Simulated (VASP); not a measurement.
The system is Mg2ZnS3.

```
Mg Zn S
1.0
     6.49939    0.00000    0.00000
    -3.24969    5.62863    0.00000
     0.00000    0.00000    3.53714
Mg Zn S
2 1 3
Cartesian
  0.0000 3.7524 0.0000
  3.2497 1.8762 0.0000
  0.0000 0.0000 0.0000
  3.2497 0.0000 1.7686
  -1.6248 2.8143 1.7686
  1.6248 2.8143 1.7686
```

The cell was built from a structure type or drawn by symmetry, and may not be a known phase.

```yaml
Program: VASP 6.6.1
Task: relaxation of cell and atoms
Functional: PBE
Potentials_or_basis: VASP PAW PBE potentials, release 64 (Mg_sv, Zn, S)
Cutoff: 600 eV
k_mesh: 3 × 3 × 6
Occupations: gaussian, width 0.1 eV
Spin: no spin polarisation
```

At the start: pressure -0.4 GPa; volume 21.57 Å³/atom.

**Question.** Where does the relaxation end?

**Answer.** Over 4 steps the energy falls by 2.6 meV/atom and the volume is 21.19 Å³/atom (-1.8 %); space group P6/mmm (No. 191, to 0.1 Å) before and after.

Step by step:
| step | energy change (eV) | largest force (eV/Å) | pressure (GPa) | volume (Å³) |
| --- | --- | --- | --- | --- |
| 1 | 0.0000 | 0.0000 | -0.39 | 129.40 |
| 2 | -0.0075 | 0.0000 | -0.17 | 128.41 |
| 3 | -0.0141 | 0.0000 | 0.31 | 126.35 |
| 4 | -0.0153 | 0.0000 | -0.10 | 127.12 |

Final structure:
```cif
data_structure
_symmetry_space_group_name_H-M 'P 1'
_symmetry_Int_Tables_number 1
_cell_length_a 6.3878
_cell_length_b 6.3878
_cell_length_c 3.5973
_cell_angle_alpha 90.000
_cell_angle_beta 90.000
_cell_angle_gamma 120.000
_cell_volume 127.12
loop_
_atom_site_label
_atom_site_type_symbol
_atom_site_fract_x
_atom_site_fract_y
_atom_site_fract_z
_atom_site_occupancy
Mg1 Mg 0.33333 0.66667 0.00000 1
Mg2 Mg 0.66667 0.33333 0.00000 1
Zn1 Zn 0.00000 0.00000 0.00000 1
S1 S 0.50000 0.00000 0.50000 1
S2 S 0.00000 0.50000 0.50000 1
S3 S 0.50000 0.50000 0.50000 1
```

Caveat: the k points lie up to 0.38 Å⁻¹ apart in the final cell, too coarse for converged energies and pressures of a metal; the cutoff is under 1.25 times the usual one of these potentials, so pressure, stress and relaxed cells hold a basis-set (Pulay) error.

Follow-up:

A setting needs another look in the VASP run above. ENCUT = 600 eV leaves little margin over the default cutoff (ENMAX) of the Mg_sv potential. An incomplete basis shows most in the stress, where it acts as a false pressure (Pulay stress), and so also in a relaxed cell. The usual choice for stresses is about 1.3 times the largest ENMAX.

So the calculation was run again with this line in the INCAR, and nothing else changed:

```
ENCUT = 650
```

|  | first run | second run |
| --- | --- | --- |
| relaxed volume per atom (Å³) | 21.19 | 21.13 |
| relaxed length of the first cell vector (Å) | 6.388 | 6.380 |
| relaxed length of the third cell vector (Å) | 3.597 | 3.596 |

Here the values hardly move, which could only be known by checking. The table's cell vectors are those of the input file, which needn't be the axes named or drawn above.

Both runs used VASP 6.6.1, the later one in a build with local bug fixes that don't change this comparison. The second took 171 s on one core of an Intel Xeon Platinum 8375C, on a shared host.

The run was launched with:

```sh
cat potpaw_PBE.64/Mg_sv/POTCAR potpaw_PBE.64/Zn/POTCAR potpaw_PBE.64/S/POTCAR > POTCAR
mpirun -np 1 vasp_std > vasp.out
```
